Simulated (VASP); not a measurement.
# Si (Imma) in VASP: G0W0 quasiparticle levels with PBEsol

Aim: the G0W0 quasiparticle levels of Si with PBEsol.

Everything below comes from runs of VASP 6.6.1. Logs are shortened: lines on timing, memory, paths and dates and some standing lists are left out, and cuts for length are marked.

## 1. The cell of the first run

Symmetry: Imma, No. 74, orthorhombic system. Conventional cell: a = 3.822 Å, b = 3.880 Å, c = 5.488 Å, α = 90.00°, β = 90.00°, γ = 90.00°. Within 3.1 Å of Si (site symmetry mm2) lie 4 Si at 2.36 to 2.37 Å.

## 2. G0W0 quasiparticle levels, PBEsol

POSCAR

```
Si
1.0
   -0.0205219004      2.7233769502      2.7438988507
    2.7233769502     -0.0205219004      2.7438988507
    2.7028550498      2.7028550498      0.0000000000
Si
2
Direct
   -0.0009548733     -0.0009548733      0.0009548733
    0.2509548733      0.2509548733      0.2490451267
```

INCAR.step1

```
SYSTEM = Si
PREC = Accurate
ENCUT = 500
EDIFF = 1E-8
ISMEAR = 0
SIGMA = 0.01
LREAL = .FALSE.
LASPH = .TRUE.
NELM = 80
ALGO = Normal
LWAVE = .TRUE.
LCHARG = .FALSE.
GGA = PS
```

INCAR.step2

```
SYSTEM = Si
PREC = Accurate
ENCUT = 500
EDIFF = 1E-8
ISMEAR = 0
SIGMA = 0.01
LREAL = .FALSE.
LASPH = .TRUE.
NELM = 1
ALGO = Exact
LWAVE = .TRUE.
LCHARG = .FALSE.
GGA = PS
NBANDS = 96
LOPTICS = .TRUE.
ISTART = 1
```

INCAR.step3

```
SYSTEM = Si
PREC = Accurate
ENCUT = 500
EDIFF = 1E-8
ISMEAR = 0
SIGMA = 0.01
LREAL = .FALSE.
LASPH = .TRUE.
ALGO = EVGW0
LWAVE = .FALSE.
LCHARG = .FALSE.
GGA = PS
NELMGW = 1
NBANDS = 96
ENCUTGW = 100.0
NOMEGA = 48
PRECFOCK = Fast
ISTART = 1
NBANDSGW = 12
```

KPOINTS

```
Automatic mesh
0
G
  4 4 4
  0 0 0
```

Potentials or basis: VASP PAW PBE potentials, release 64 (Si_GW).

Run with:

```console
$ cat potpaw_PBE.64/Si_GW/POTCAR > POTCAR
$ cp INCAR.step1 INCAR
$ mpirun -np 1 vasp_std > vasp.out
$ cp INCAR.step2 INCAR
$ mpirun -np 1 vasp_std > vasp.out
$ cp INCAR.step3 INCAR
$ mpirun -np 1 vasp_std > vasp.out
```

OUTCAR:

```text
SYSTEM = Si
   PREC = Accurate
   ENCUT = 500
   EDIFF = 1E-8
   ISMEAR = 0
   LREAL = .FALSE.
   LASPH = .TRUE.
   GGA = PS
   NELMGW = 1
   ENCUTGW = 100.0
   PRECFOCK = Fast
   ISTART = 1

 ion  position               nearest neighbor table
   1  0.999  0.999  0.001-   2 2.36   2 2.36   2 2.37   2 2.37
   2  0.251  0.251  0.249-   1 2.36   1 2.36   1 2.37   1 2.37

  LATTYP: Found a body centered orthorhombic cell.
 ALAT       =     3.8224142686
 B/A-ratio  =     1.0151853503
 C/A-ratio  =     1.4356888908

  Lattice vectors:

 A1 = (   0.0205219004,  -2.7233769502,  -2.7438988507)
 A2 = (  -0.0205219004,   2.7233769502,  -2.7438988507)
 A3 = (   2.7233769502,  -0.0205219004,   2.7438988507)

Analysis of symmetry for initial positions (statically):
=====================================================================
 Subroutine PRICEL returns:
 Original cell was already a primitive cell.

 Routine SETGRP: Setting up the symmetry group for a
 body centered orthorhombic supercell.

 Subroutine GETGRP returns: Found  8 space group operations
 (whereof  4 operations were pure point group operations)
 out of a pool of  8 trial point group operations.

The static configuration has the point symmetry C_2v.
 The point group associated with its full space group is D_2h.

Analysis of symmetry for dynamics (positions and initial velocities):
=====================================================================
 Subroutine PRICEL returns:
 Original cell was already a primitive cell.

 Routine SETGRP: Setting up the symmetry group for a
 body centered orthorhombic supercell.

 Subroutine GETGRP returns: Found  8 space group operations
 (whereof  4 operations were pure point group operations)
 out of a pool of  8 trial point group operations.

The dynamic configuration has the point symmetry C_2v.
 The point group associated with its full space group is D_2h.

 Subroutine INISYM returns: Found  8 space group operations
 (whereof  4 operations are pure point group operations),
 and found     1 'primitive' translations

----------------------------------------------------------------------------------------

                                     Primitive cell

  volume of cell :      40.6995

  direct lattice vectors                    reciprocal lattice vectors
    -0.020521900  2.723376950  2.743898851    -0.182222461  0.182222461  0.182222461
     2.723376950 -0.020521900  2.743898851     0.182222461 -0.182222461  0.182222461
     2.702855050  2.702855050  0.000000000     0.184989572  0.184989572 -0.182222461

  length of vectors
     3.866029496  3.866029496  3.822414269     0.315618560  0.315618560  0.318821751

  position of ions in fractional coordinates (direct lattice)
     0.999045127  0.999045127  0.000954873
     0.250954873  0.250954873  0.249045127

  ion indices of the primitive-cell ions
   primitive index   ion index
                 1           1
                 2           2

----------------------------------------------------------------------------------------

 KPOINTS: Automatic mesh

Automatic generation of k-mesh.
 Grid dimensions read from file:
 generate k-points for:    4    4    4

 Generating k-lattice:

  Cartesian coordinates                     Fractional coordinates (reciprocal lattice)
    -0.045555615  0.045555615  0.045555615     0.250000000  0.000000000  0.000000000
     0.045555615 -0.045555615  0.045555615     0.000000000  0.250000000  0.000000000
     0.046247393  0.046247393 -0.045555615     0.000000000  0.000000000  0.250000000

  Length of vectors
     0.078904640  0.078904640  0.079705438

  Shift w.r.t. Gamma in fractional coordinates (k-lattice)
     0.000000000  0.000000000  0.000000000

 Subroutine IBZKPT returns following result:
 ===========================================

 Found     18 irreducible k-points:

 Following reciprocal coordinates:
            Coordinates               Weight
  0.000000  0.000000  0.000000      1.000000
  0.250000  0.000000  0.000000      4.000000
  0.500000  0.000000  0.000000      2.000000
  0.250000  0.250000  0.000000      2.000000
  0.500000  0.250000  0.000000      4.000000
 -0.250000  0.250000  0.000000      2.000000
[... 10 lines left out ...]
  0.250000  0.250000  0.500000      2.000000
 -0.250000  0.250000  0.500000      2.000000
   k-points           NKPTS =     18   k-points in BZ     NKDIM =     64   number of bands    NBANDS=     96
   number of dos      NEDOS =    301   number of ions     NIONS =      2
   total plane-waves  NPLWV =  21952
   dimension x,y,z NGX =    28 NGY =   28 NGZ =   28
   dimension x,y,z NGXF=    56 NGYF=   56 NGZF=   56
   ions per type =               2
   NGX,Y,Z   is equivalent  to a cutoff of  12.04, 12.04, 12.18 a.u.
   NGXF,Y,Z  is equivalent  to a cutoff of  24.08, 24.08, 24.36 a.u.
 SYSTEM =  Si
   PREC   = accura    normal or accurate (medium, high low for compatibility)
   ISTART =      1    job   : 0-new  1-cont  2-samecut
   ICHARG =      0    charge: 1-file 2-atom 10-const
   ISPIN  =      1    spin polarized calculation?
   LNONCOLLINEAR =      F non collinear calculations
   LSORBIT =      F    spin-orbit coupling
   LASPH  =      T    aspherical Exc in radial PAW
   ENCUT  =  500.0 eV  36.75 Ry    6.06 a.u.   7.05  7.05  6.97*2*pi/ulx,y,z
   NELM   =     60;   NELMIN=  2; NELMDL=  0     # of ELM steps
   EDIFF  = 0.1E-07   stopping-criterion for ELM
   LREAL  =      F    real-space projection
   EDIFFG = 0.1E-06   stopping-criterion for IOM
   NSW    =      0    number of steps for IOM
   IBRION =     -1    ionic relax: 0-MD 1-quasi-New 2-CG
   NFREE  =      0    steps in history (QN), initial steepest desc. (CG)
   ISIF   =      0    stress and relaxation
   ISYM   =      3    0-nonsym 1-usesym 2-fastsym
   POTIM  = 0.5000    time-step for ionic-motion
   TEBEG  =    0.0;   TEEND  =   0.0 temperature during run
   PSTRESS=    0.0 pullay stress
   NELECT =       8.0000    total number of electrons
   NUPDOWN=      -1.0000    fix difference up-down
   EMIN   =  10.00;   EMAX   =-10.00  energy-range for DOS
   EFERMI =   0.00;   METHOD = LEGACY
   ISMEAR =     0;   SIGMA  =   0.01  broadening in eV -4-tet -1-fermi 0-gaus
   EFERMI_NEDOS =   21; number of points for ismear=-14 and -15
   IALGO  =     38    algorithm
   IMIX   =      4    mixing-type and parameters
     AMIX     =   0.40;   BMIX     =  1.00
     AMIX_MAG =   1.60;   BMIX_MAG =  1.00
  volume/ion in A,a.u.               =      20.35       137.33
  Fermi-wavevector in a.u.,A,eV,Ry     =   0.951865  1.798763 12.327507  0.906046
  Thomas-Fermi vector in A             =   2.080374
   LORBIT       =      0    0 simple, 1 ext, 2 COOP (PROOUT), +10 PAW based schemes
   GGA     = PS    functional components
   LHFCALC =     T    Hartree Fock is set to
   PRECFOCK=fast      Normal, Fast or Accurate (Low or Medium for compatibility)
   ENCUT4O =  -1.0   cutoff for four orbital integrals eV
   NKREDX  =     1    reduce k-point grid by
   NKREDY  =     1    reduce k-point grid by
   NKREDZ  =     1    reduce k-point grid by
   AEXX    =    1.0000 exact exchange contribution
   HFSCREEN=    0.0000 screening length (either q_TF or 0.3 A-1)
   HFSCREENC=   0.0000 screening length for correlation (either q_TF or 0.3 A-1)
   ENCUTFOCK=  -1.0 apply spherical cutoff to Coloumb kernel
   IVDW    =     0    specifies the selected vdW correction
   LEPSILON=     F    determine dielectric tensor
   LRPA    =     F    only Hartree local field effects (RPA)
   LRPAFORCE           =     F    calculate RPA forces
   ENCUTGW             = 100.0    cutoff for response function in eV
   ENCUTGWSOFT         =  80.0    soft cutoff for Coulomb kernel in GW response function in eV
   ENCUTLF             =  -1.0    cutoff for local field effects
   NELMGW              =     1    number of iterations in solving QP/BSE equation
   NELMHF              =     1    number of iterations in the inner HF iteration
   NKREDLFX            =     1    NKREDLFY  =   1   NKREDLFZ  =   1
 non-spin polarized calculation
 Gauss-broadening in eV      SIGMA  =   0.01
  energy-cutoff  :      500.00
  volume of cell :       40.70
 maximum number of plane-waves:      1048
  NGX = 16; NGY = 16; NGZ = 16
   NGX = 15   NGY = 15   NGZ = 13
 maximum number of plane-waves:       100
 NGX is ok and might be reduce to    14

 QP shifts <psi_nk| G(iteration)W_0 |psi_nk>: iteration 1
 for sc-GW calculations column KS-energies equals QP-energies in previous step
 and V_xc(KS)=  KS-energies - (<T + V_ion + V_H > + <T+V_H+V_ion>^1  + <V_x>^1)

 k-point   1 :       0.0000    0.0000    0.0000
  band No.  KS-energies  QP-energies   sigma(KS)   V_xc(KS)     V^pw_x(r,r')   Z            occupation Imag(sigma)

      1      -6.5799      -6.9860     -11.0377     -10.4376     -17.4000       0.6766       2.0000       1.2242
      2       5.2586       4.8663     -11.8431     -11.3244     -12.9017       0.7563       2.0000       0.1022
      3       5.2722       4.8812     -11.8799     -11.3626     -12.9471       0.7560       2.0000       0.1047
      4       5.3972       5.0092     -11.8905     -11.3779     -12.9435       0.7569       2.0000       0.1032
      5       7.7098       7.9336      -9.8087     -10.1073      -5.5733       0.7494       0.0000      -0.0639
      6       7.7858       8.0146      -9.8513     -10.1566      -5.5821       0.7495       0.0000      -0.0643
      7       7.8805       8.1055      -9.8290     -10.1290      -5.5411       0.7497       0.0000      -0.0668
      8       8.4760       8.8265     -10.5493     -11.0196      -5.8438       0.7453       0.0000      -0.0659
      9      12.8983      13.2034      -9.5918     -10.0015      -4.1732       0.7448       0.0000      -0.2109
     10      12.9410      12.9714      -7.9531      -7.9928      -2.6085       0.7666       0.0000      -0.2872
     11      13.0378      13.3430      -9.6023     -10.0119      -4.1498       0.7454       0.0000      -0.2207
     12      16.1816      16.1963      -8.4312      -8.4506      -2.2378       0.7572       0.0000      -0.5837

 k-point   2 :       0.2500    0.0000    0.0000
  band No.  KS-energies  QP-energies   sigma(KS)   V_xc(KS)     V^pw_x(r,r')   Z            occupation Imag(sigma)

      1      -5.7976      -6.2053     -11.1259     -10.5156     -17.1456       0.6679       2.0000       1.0883
      2       1.3293       0.8961     -11.2659     -10.6667     -13.6965       0.7230       2.0000       0.1784
      3       4.5253       4.1275     -11.6526     -11.1213     -12.8909       0.7487       2.0000       0.1056
      4       4.6496       4.2536     -11.6756     -11.1474     -12.9052       0.7498       2.0000       0.1033
      5       7.2623       7.4908      -9.8929     -10.1955      -5.6825       0.7550       0.0000      -0.0473
      6       8.7076       8.9391      -9.8460     -10.1539      -5.3329       0.7518       0.0000      -0.0857
      7       8.8102       9.0418      -9.8601     -10.1682      -5.3047       0.7517       0.0000      -0.0895
      8      11.9832      12.2568     -10.2578     -10.6300      -4.8149       0.7351       0.0000      -0.2139
      9      12.3673      12.5953      -9.3647      -9.6699      -3.9932       0.7472       0.0000      -0.2301
     10      12.4988      12.7230      -9.3453      -9.6456      -3.9548       0.7466       0.0000      -0.2367
     11      14.0443      14.0597      -8.0939      -8.1143      -2.4220       0.7527       0.0000      -0.3538
     12      16.7626      16.8435      -8.7245      -8.8342      -2.5895       0.7373       0.0000      -0.5435
[... 228 lines left out ...]
      1      -4.5118      -4.9377     -11.2852     -10.6672     -16.7384       0.6892       2.0000       0.8919
      2      -0.1726      -0.5986     -11.5177     -10.9151     -14.8409       0.7070       2.0000       0.3005
      3       1.5373       1.0851     -10.7178     -10.0993     -12.8499       0.7313       2.0000       0.1466
      4       3.9598       3.5389     -11.5534     -10.9899     -12.9655       0.7470       2.0000       0.1043
      5       7.6127       7.8129      -9.3828      -9.6467      -5.0520       0.7587       0.0000      -0.0622
      6       9.9570      10.2141      -9.8527     -10.1987      -4.7872       0.7430       0.0000      -0.1432
      7      10.2258      10.4160     -10.0399     -10.2926      -5.3384       0.7527       0.0000      -0.1210
      8      11.1611      11.3954      -9.7076     -10.0254      -4.3424       0.7371       0.0000      -0.1964
      9      11.5905      11.7887      -9.2719      -9.5355      -4.1872       0.7521       0.0000      -0.1934
     10      15.0485      15.2418      -9.7775     -10.0419      -3.4375       0.7313       0.0000      -0.4638
     11      17.5912      17.6793      -8.7693      -8.8881      -2.5319       0.7412       0.0000      -0.5937
     12      18.5288      18.5724      -8.5486      -8.6069      -2.3654       0.7478       0.0000      -0.6576

 k-point  18 :      -0.2500    0.2500    0.5000
  band No.  KS-energies  QP-energies   sigma(KS)   V_xc(KS)     V^pw_x(r,r')   Z            occupation Imag(sigma)

      1      -2.3002      -2.7052     -11.5372     -10.9539     -15.9950       0.6943       2.0000       0.5564
      2      -2.3002      -2.7052     -11.5372     -10.9539     -15.9950       0.6943       2.0000       0.5564
      3       1.4573       0.9928     -10.6647     -10.0296     -12.8207       0.7314       2.0000       0.1516
      4       1.4573       0.9928     -10.6647     -10.0296     -12.8207       0.7314       2.0000       0.1516
      5       9.4115       9.5545      -9.4467      -9.6357      -4.8782       0.7570       0.0000      -0.1057
      6       9.4115       9.5545      -9.4467      -9.6357      -4.8782       0.7570       0.0000      -0.1057
      7      10.1134      10.3695      -9.7930     -10.1383      -4.6805       0.7416       0.0000      -0.1476
      8      10.1134      10.3695      -9.7930     -10.1383      -4.6805       0.7416       0.0000      -0.1476
      9      15.8032      16.0578     -10.3627     -10.7120      -3.8511       0.7290       0.0000      -0.5402
     10      15.8032      16.0578     -10.3627     -10.7120      -3.8511       0.7290       0.0000      -0.5402
     11      18.2560      18.5186     -10.1042     -10.4612      -3.3626       0.7355       0.0000      -0.7484
     12      18.2560      18.5186     -10.1042     -10.4612      -3.3626       0.7355       0.0000      -0.7484
```

It took 2.9 min on 1 thread of Intel Xeon 6975P-C (Granite Rapids), shared host; peak memory 0.56 GiB.

What came out:

- Quasiparticle gap: 0.95 eV
- Least direct quasiparticle gap: 2.92 eV
- Band gap of the starting levels on the mesh: 0.44 eV
- Least direct gap of the starting levels on the mesh: 2.31 eV

Caveat: the k points lie up to 0.50 Å⁻¹ apart; screening cutoff and mesh are small and nothing is extrapolated, so the quasiparticle values aren't converged.

A closer look at the VASP input:

There is a warning in the output of the VASP run above:

```
Automatic setting of frequency mesh for GW failed. Frequency mesh
properly not suitable for determining QP energies. Consider
increasing number of kpoints.
```

The frequency grid, with NOMEGA = 48 and OMEGAMAX left to VASP, is too coarse for a Kohn–Sham gap of 0.44 eV. The warning speaks of k-points, but it appears when OMEGAMAX/NOMEGA is more than about half the Kohn–Sham gap, and a denser frequency grid ends it on the same k mesh.

So the calculation was run again with these lines in the INCAR, and nothing else changed:

```
NOMEGA = 160
OMEGAMAX = 30
```

The warning no longer appears. A third run, with NOMEGA = 256, tests whether that is enough.

|  | first run | second run | third run |
| --- | --- | --- | --- |
| quasiparticle gap (eV) | 0.95 | 0.94 | 0.94 |
| least direct quasiparticle gap (eV) | 2.92 | 2.91 | 2.91 |

Here the coarse grid did little harm: the three values of the gap lie within 0.01 eV, and those of the direct gap within 0.01 eV. That could only be known by checking. The k mesh, the bands and the response cutoff are unchanged, so this says nothing about their convergence.

All runs used VASP 6.6.1, the later ones in a build with local bug fixes that don't change this comparison. The second took 136 s on one core of an Intel Xeon 6975P-C, on a shared host.
